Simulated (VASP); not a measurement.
# ScAlN2 (R-3m) in VASP: notebook, part 2 of 2

VASP 6.6.1.

### 3 G0W0 quasiparticle levels, PBEsol

POSCAR reads:

```
ScAlN2
1.0
    1.5184655389      0.8766864876      4.9153867985
   -1.5184655389      0.8766864876      4.9153867985
    0.0000000000     -1.7533729753      4.9153867985
Sc Al N
1 1 2
Direct
    1.0000000000      0.0000000000      0.0000000000
    0.5000000000      0.5000000000      0.5000000000
    0.2433103314      0.2433103314      0.2433103314
    0.7566896686      0.7566896686      0.7566896686
```

INCAR.step1 reads:

```
SYSTEM = ScAlN2
ALGO     = Normal         ! electronic algorithm
EDIFF    = 1E-8           ! SCF threshold, eV
ENCUT    = 500            ! plane-wave cutoff, eV
GGA      = PS             ! functional
ISMEAR   = 0              ! smearing method
LASPH    = .TRUE.         ! aspherical terms in the spheres
LCHARG   = .FALSE.        ! write CHGCAR
LREAL    = .FALSE.        ! projectors in reciprocal space
LWAVE    = .TRUE.         ! write WAVECAR
NELM     = 100            ! most SCF steps
PREC     = Accurate       ! precision mode
SIGMA    = 0.01           ! smearing width, eV
```

INCAR.step2 reads:

```
SYSTEM = ScAlN2
ALGO     = Exact          ! electronic algorithm
EDIFF    = 1E-8           ! SCF threshold, eV
ENCUT    = 500            ! plane-wave cutoff, eV
GGA      = PS             ! functional
ISMEAR   = 0              ! smearing method
ISTART   = 1            
LASPH    = .TRUE.         ! aspherical terms in the spheres
LCHARG   = .FALSE.        ! write CHGCAR
LOPTICS  = .TRUE.         ! frequency-dependent dielectric function
LREAL    = .FALSE.        ! projectors in reciprocal space
LWAVE    = .TRUE.         ! write WAVECAR
NBANDS   = 114            ! bands
NELM     = 1              ! most SCF steps
PREC     = Accurate       ! precision mode
SIGMA    = 0.01           ! smearing width, eV
```

INCAR.step3 reads:

```
SYSTEM = ScAlN2
ALGO     = EVGW0          ! electronic algorithm
EDIFF    = 1E-8           ! SCF threshold, eV
ENCUT    = 500            ! plane-wave cutoff, eV
ENCUTGW  = 60.0           ! cutoff of the response function
GGA      = PS             ! functional
ISMEAR   = 0              ! smearing method
ISTART   = 1            
LASPH    = .TRUE.         ! aspherical terms in the spheres
LCHARG   = .FALSE.        ! write CHGCAR
LREAL    = .FALSE.        ! projectors in reciprocal space
LWAVE    = .FALSE.        ! write WAVECAR
NBANDS   = 114            ! bands
NBANDSGW = 20           
NELMGW   = 1            
NOMEGA   = 48             ! frequency points
PREC     = Accurate       ! precision mode
PRECFOCK = Fast         
SIGMA    = 0.01           ! smearing width, eV
```

KPOINTS reads:

```
k-points
0
G
  4 4 4
  0 0 0
```

Potentials or basis: VASP PAW PBE potentials, release 64 (Sc_sv_GW, Al_GW, N_GW).

Started as:

```
cat potpaw_PBE.64/Sc_sv_GW/POTCAR potpaw_PBE.64/Al_GW/POTCAR potpaw_PBE.64/N_GW/POTCAR > POTCAR
cp INCAR.step1 INCAR
mpirun -np 1 vasp_std > vasp.out
cp INCAR.step2 INCAR
mpirun -np 1 vasp_std > vasp.out
cp INCAR.step3 INCAR
mpirun -np 1 vasp_std > vasp.out
```

OUTCAR:

```text
SYSTEM = ScAlN2
   EDIFF = 1E-8
   ENCUT = 500
   ENCUTGW = 60.0
   GGA = PS
   ISMEAR = 0
   ISTART = 1
   LASPH = .TRUE.
   LREAL = .FALSE.
   NELMGW = 1
   PREC = Accurate
   PRECFOCK = Fast

 ion  position               nearest neighbor table
   1  0.000  0.000  0.000-   4 2.20   4 2.20   3 2.20   3 2.20   4 2.20   3 2.20
   2  0.500  0.500  0.500-   3 2.09   3 2.09   4 2.09   4 2.09   3 2.09   4 2.09
   3  0.243  0.243  0.243-   2 2.09   2 2.09   2 2.09   1 2.20   1 2.20   1 2.20
   4  0.757  0.757  0.757-   2 2.09   2 2.09   2 2.09   1 2.20   1 2.20   1 2.20

  LATTYP: Found a trigonal (rhomboedric) cell.
 ALAT       =     5.2187492917
 COS(alpha) =     0.8306804879

  Lattice vectors:

 A1 = (   1.5184655389,   0.8766864876,   4.9153867985)
 A2 = (  -1.5184655389,   0.8766864876,   4.9153867985)
 A3 = (   0.0000000000,  -1.7533729753,   4.9153867985)

Analysis of symmetry for initial positions (statically):
=====================================================================
 Subroutine PRICEL returns:
 Original cell was already a primitive cell.

 Routine SETGRP: Setting up the symmetry group for a
 trigonal (rhombohedral) supercell.

 Subroutine GETGRP returns: Found 12 space group operations
 (whereof 12 operations were pure point group operations)
 out of a pool of 12 trial point group operations.

The static configuration has the point symmetry D_3d.

Analysis of symmetry for dynamics (positions and initial velocities):
=====================================================================
 Subroutine PRICEL returns:
 Original cell was already a primitive cell.

 Routine SETGRP: Setting up the symmetry group for a
 trigonal (rhombohedral) supercell.

 Subroutine GETGRP returns: Found 12 space group operations
 (whereof 12 operations were pure point group operations)
 out of a pool of 12 trial point group operations.

The dynamic configuration has the point symmetry D_3d.

 Subroutine INISYM returns: Found 12 space group operations
 (whereof 12 operations are pure point group operations),
 and found     1 'primitive' translations

----------------------------------------------------------------------------------------

                                     Primitive cell

  volume of cell :      39.2607

  direct lattice vectors                    reciprocal lattice vectors
     1.518465539  0.876686488  4.915386799     0.329279781  0.190109770  0.067814263
    -1.518465539  0.876686488  4.915386799    -0.329279781  0.190109770  0.067814263
     0.000000000 -1.753372975  4.915386799     0.000000000 -0.380219540  0.067814263

  length of vectors
     5.218749292  5.218749292  5.218749292     0.386219721  0.386219721  0.386219721

  position of ions in fractional coordinates (direct lattice)
     0.000000000  0.000000000  0.000000000
     0.500000000  0.500000000  0.500000000
     0.243310331  0.243310331  0.243310331
     0.756689669  0.756689669  0.756689669

  ion indices of the primitive-cell ions
   primitive index   ion index
                 1           1
                 2           2
                 3           3
                 4           4

----------------------------------------------------------------------------------------

 KPOINTS: k-points

Automatic generation of k-mesh.
 Grid dimensions read from file:
 generate k-points for:    4    4    4

 Generating k-lattice:

  Cartesian coordinates                     Fractional coordinates (reciprocal lattice)
     0.082319945  0.047527443  0.016953566     0.250000000  0.000000000  0.000000000
    -0.082319945  0.047527443  0.016953566     0.000000000  0.250000000  0.000000000
     0.000000000 -0.095054885  0.016953566     0.000000000  0.000000000  0.250000000

  Length of vectors
     0.096554930  0.096554930  0.096554930

  Shift w.r.t. Gamma in fractional coordinates (k-lattice)
     0.000000000  0.000000000  0.000000000

 Subroutine IBZKPT returns following result:
 ===========================================

 Found     13 irreducible k-points:

 Following reciprocal coordinates:
            Coordinates               Weight
  0.000000  0.000000  0.000000      1.000000
  0.250000  0.000000  0.000000      6.000000
  0.500000  0.000000  0.000000      3.000000
  0.250000  0.250000  0.000000      6.000000
  0.500000  0.250000  0.000000     12.000000
 -0.250000  0.250000  0.000000      6.000000
  0.500000  0.500000  0.000000      3.000000
  0.250000  0.250000  0.250000      2.000000
  0.500000  0.250000  0.250000      6.000000
 -0.250000  0.250000  0.250000      6.000000
  0.500000  0.500000  0.250000      6.000000
 -0.250000  0.500000  0.250000      6.000000
  0.500000  0.500000  0.500000      1.000000
   k-points           NKPTS =     13   k-points in BZ     NKDIM =     64   number of bands    NBANDS=    114
   number of dos      NEDOS =    301   number of ions     NIONS =      4
   total plane-waves  NPLWV =  64000
   dimension x,y,z NGX =    40 NGY =   40 NGZ =   40
   dimension x,y,z NGXF=    80 NGYF=   80 NGZF=   80
   ions per type =               1   1   2
   NGX,Y,Z   is equivalent  to a cutoff of  12.74, 12.74, 12.74 a.u.
   NGXF,Y,Z  is equivalent  to a cutoff of  25.48, 25.48, 25.48 a.u.
 SYSTEM =  ScAlN2
   PREC   = accura    normal or accurate (medium, high low for compatibility)
   ISTART =      1    job   : 0-new  1-cont  2-samecut
   ICHARG =      0    charge: 1-file 2-atom 10-const
   ISPIN  =      1    spin polarized calculation?
   LNONCOLLINEAR =      F non collinear calculations
   LSORBIT =      F    spin-orbit coupling
   LASPH  =      T    aspherical Exc in radial PAW
   ENCUT  =  500.0 eV  36.75 Ry    6.06 a.u.   9.51  9.51  9.51*2*pi/ulx,y,z
   NELM   =     60;   NELMIN=  2; NELMDL=  0     # of ELM steps
   EDIFF  = 0.1E-07   stopping-criterion for ELM
   LREAL  =      F    real-space projection
   EDIFFG = 0.1E-06   stopping-criterion for IOM
   NSW    =      0    number of steps for IOM
   IBRION =     -1    ionic relax: 0-MD 1-quasi-New 2-CG
   NFREE  =      0    steps in history (QN), initial steepest desc. (CG)
   ISIF   =      0    stress and relaxation
   ISYM   =      3    0-nonsym 1-usesym 2-fastsym
   POTIM  = 0.5000    time-step for ionic-motion
   TEBEG  =    0.0;   TEEND  =   0.0 temperature during run
   PSTRESS=    0.0 pullay stress
   NELECT =      24.0000    total number of electrons
   NUPDOWN=      -1.0000    fix difference up-down
   EMIN   =  10.00;   EMAX   =-10.00  energy-range for DOS
   EFERMI =   0.00;   METHOD = LEGACY
   ISMEAR =     0;   SIGMA  =   0.01  broadening in eV -4-tet -1-fermi 0-gaus
   EFERMI_NEDOS =   21; number of points for ismear=-14 and -15
   IALGO  =     38    algorithm
   IMIX   =      4    mixing-type and parameters
     AMIX     =   0.40;   BMIX     =  1.00
     AMIX_MAG =   1.60;   BMIX_MAG =  1.00
  volume/ion in A,a.u.               =       9.82        66.24
  Fermi-wavevector in a.u.,A,eV,Ry     =   1.389395  2.625577 26.264951  1.930419
  Thomas-Fermi vector in A             =   2.513430
   LORBIT       =      0    0 simple, 1 ext, 2 COOP (PROOUT), +10 PAW based schemes
   GGA     = PS    functional components
   LHFCALC =     T    Hartree Fock is set to
   PRECFOCK=fast      Normal, Fast or Accurate (Low or Medium for compatibility)
   ENCUT4O =  -1.0   cutoff for four orbital integrals eV
   NKREDX  =     1    reduce k-point grid by
   NKREDY  =     1    reduce k-point grid by
   NKREDZ  =     1    reduce k-point grid by
   AEXX    =    1.0000 exact exchange contribution
   HFSCREEN=    0.0000 screening length (either q_TF or 0.3 A-1)
   HFSCREENC=   0.0000 screening length for correlation (either q_TF or 0.3 A-1)
   ENCUTFOCK=  -1.0 apply spherical cutoff to Coloumb kernel
   IVDW    =     0    specifies the selected vdW correction
   LEPSILON=     F    determine dielectric tensor
   LRPA    =     F    only Hartree local field effects (RPA)
   LRPAFORCE           =     F    calculate RPA forces
   ENCUTGW             =  60.0    cutoff for response function in eV
   ENCUTGWSOFT         =  48.0    soft cutoff for Coulomb kernel in GW response function in eV
   ENCUTLF             =  -1.0    cutoff for local field effects
   NELMGW              =     1    number of iterations in solving QP/BSE equation
   NELMHF              =     1    number of iterations in the inner HF iteration
   NKREDLFX            =     1    NKREDLFY  =   1   NKREDLFZ  =   1
 non-spin polarized calculation
 Gauss-broadening in eV      SIGMA  =   0.01
  energy-cutoff  :      500.00
  volume of cell :       39.26
 maximum number of plane-waves:      1019
 NGX is ok and might be reduce to    40
  NGX = 24; NGY = 24; NGZ = 24
   NGX = 19   NGY = 19   NGZ = 19
 maximum number of plane-waves:        46
 NGX is ok and might be reduce to    14

 QP shifts <psi_nk| G(iteration)W_0 |psi_nk>: iteration 1
 for sc-GW calculations column KS-energies equals QP-energies in previous step
 and V_xc(KS)=  KS-energies - (<T + V_ion + V_H > + <T+V_H+V_ion>^1  + <V_x>^1)

 k-point   1 :       0.0000    0.0000    0.0000
  band No.  KS-energies  QP-energies   sigma(KS)   V_xc(KS)     V^pw_x(r,r')   Z            occupation Imag(sigma)

      1     -39.6598     -42.3143     -26.8422     -22.6648     -38.0990       0.6354       2.0000       1.3178
      2     -18.6008     -19.8387     -23.4093     -21.6419     -31.0726       0.7004       2.0000       0.9068
      3     -18.0886     -19.3914     -24.0624     -22.2228     -31.4086       0.7082       2.0000       0.7221
      4     -18.0886     -19.3914     -24.0624     -22.2228     -31.4086       0.7082       2.0000       0.7221
      5      -7.4435      -8.4180     -16.3913     -15.0063     -24.7797       0.7036       2.0000       1.4954
      6      -4.4750      -5.4612     -18.3602     -16.9917     -26.0197       0.7206       2.0000       1.0368
[... 12 lines left out ...]
     19      14.1230      14.8104     -10.9469     -11.8033      -6.2815       0.8026       0.0000      -0.2377
     20      19.6283      20.6341      -9.9913     -11.2547      -4.5682       0.7961       0.0000      -0.3735
[... 268 lines left out ...]
      1     -39.6596     -42.3198     -26.8426     -22.6651     -38.0992       0.6368       2.0000       1.3166
      2     -18.6186     -19.8493     -23.3584     -21.5951     -31.0440       0.6979       2.0000       0.9159
      3     -18.0888     -19.3890     -24.0633     -22.2224     -31.4084       0.7063       2.0000       0.7223
      4     -18.0888     -19.3890     -24.0633     -22.2224     -31.4084       0.7063       2.0000       0.7223
      5      -6.6476      -7.6281     -16.9015     -15.5187     -24.9019       0.7091       2.0000       1.3408
      6      -5.6663      -6.6527     -17.4188     -16.0243     -25.4756       0.7073       2.0000       1.2142
[... 12 lines left out ...]
     19      15.1927      16.1943     -12.6879     -13.9686      -7.5936       0.7820       0.0000      -0.3116
     20      19.3257      20.3135     -11.5414     -12.8042      -6.0528       0.7823       0.0000      -0.4046
```

It took 11 min on 1 thread of AMD EPYC 9R45 (Zen 5), shared host; peak memory 0.47 GiB.

Results:

| Item | Value |
| --- | --- |
| Band gap on the k mesh, mean-field level | 0.65 eV, indirect (least direct gap 2.50 eV) |
| Quasiparticle gap | 1.76 eV |
| Least direct quasiparticle gap | 3.87 eV |

Mean-field levels at points of the mesh, in eV from the valence-band top:
| k point | band 8 | band 9 | band 10 | band 11 | band 12 | band 13 | band 14 | band 15 | band 16 |
| --- | --- | --- | --- | --- | --- | --- | --- | --- | --- |
| (0.00, 0.00, 0.00) | -2.34 | -2.34 | -0.35 | -0.35 | 0.00 | 3.00 | 3.19 | 3.19 | 5.04 |
| (0.50, 0.00, 0.00) | -5.77 | -4.05 | -3.19 | -1.82 | -1.09 | 2.05 | 5.31 | 5.48 | 5.83 |
| (0.50, 0.50, 0.00) | -5.20 | -2.29 | -2.28 | -2.25 | -1.85 | 0.65 | 4.88 | 5.31 | 6.48 |
| (0.50, 0.50, 0.50) | -3.23 | -1.96 | -1.96 | -0.94 | -0.94 | 2.93 | 3.36 | 3.36 | 5.47 |

Caveat: the k points lie up to 0.61 Å⁻¹ apart; screening cutoff and mesh are small and nothing is extrapolated, so the quasiparticle values aren't converged. A k mesh can miss the band edges.

Follow-up:

The output of one of the VASP runs behind these results (ScAlN2, GW on PBEsol, 4×4×4 mesh) holds a warning:

```
Automatic setting of frequency mesh for GW failed. Frequency mesh
properly not suitable for determining QP energies. Consider
increasing number of kpoints.
```

The frequency grid, with NOMEGA = 48 and OMEGAMAX left to VASP, is too coarse for a Kohn–Sham gap of 0.65 eV. The warning speaks of k-points, but it appears when OMEGAMAX/NOMEGA is more than about half the Kohn–Sham gap, and a denser frequency grid ends it on the same k mesh.

So the calculation was run again with these lines in the INCAR, all else as before:

```
NOMEGA = 112
OMEGAMAX = 30
```

The warning no longer appears. A third run, with NOMEGA = 208, tests whether that is enough.

|  | first run | second run | third run |
| --- | --- | --- | --- |
| quasiparticle gap (eV) | 1.76 | 1.67 | 1.66 |
| least direct quasiparticle gap (eV) | 3.87 | 3.76 | 3.75 |

The coarse grid made the gap 0.09 eV wider than the second run's. Refining further moves it by only 0.01 eV, so about 1.66 eV is the value to keep from these settings. The k mesh, the bands and the response cutoff are unchanged, so this says nothing about their convergence.

All runs used VASP 6.6.1, the later ones in a build with local bug fixes that don't change this comparison. The second took 15 min on one core of an Intel Xeon Platinum 8259CL, on a shared host.
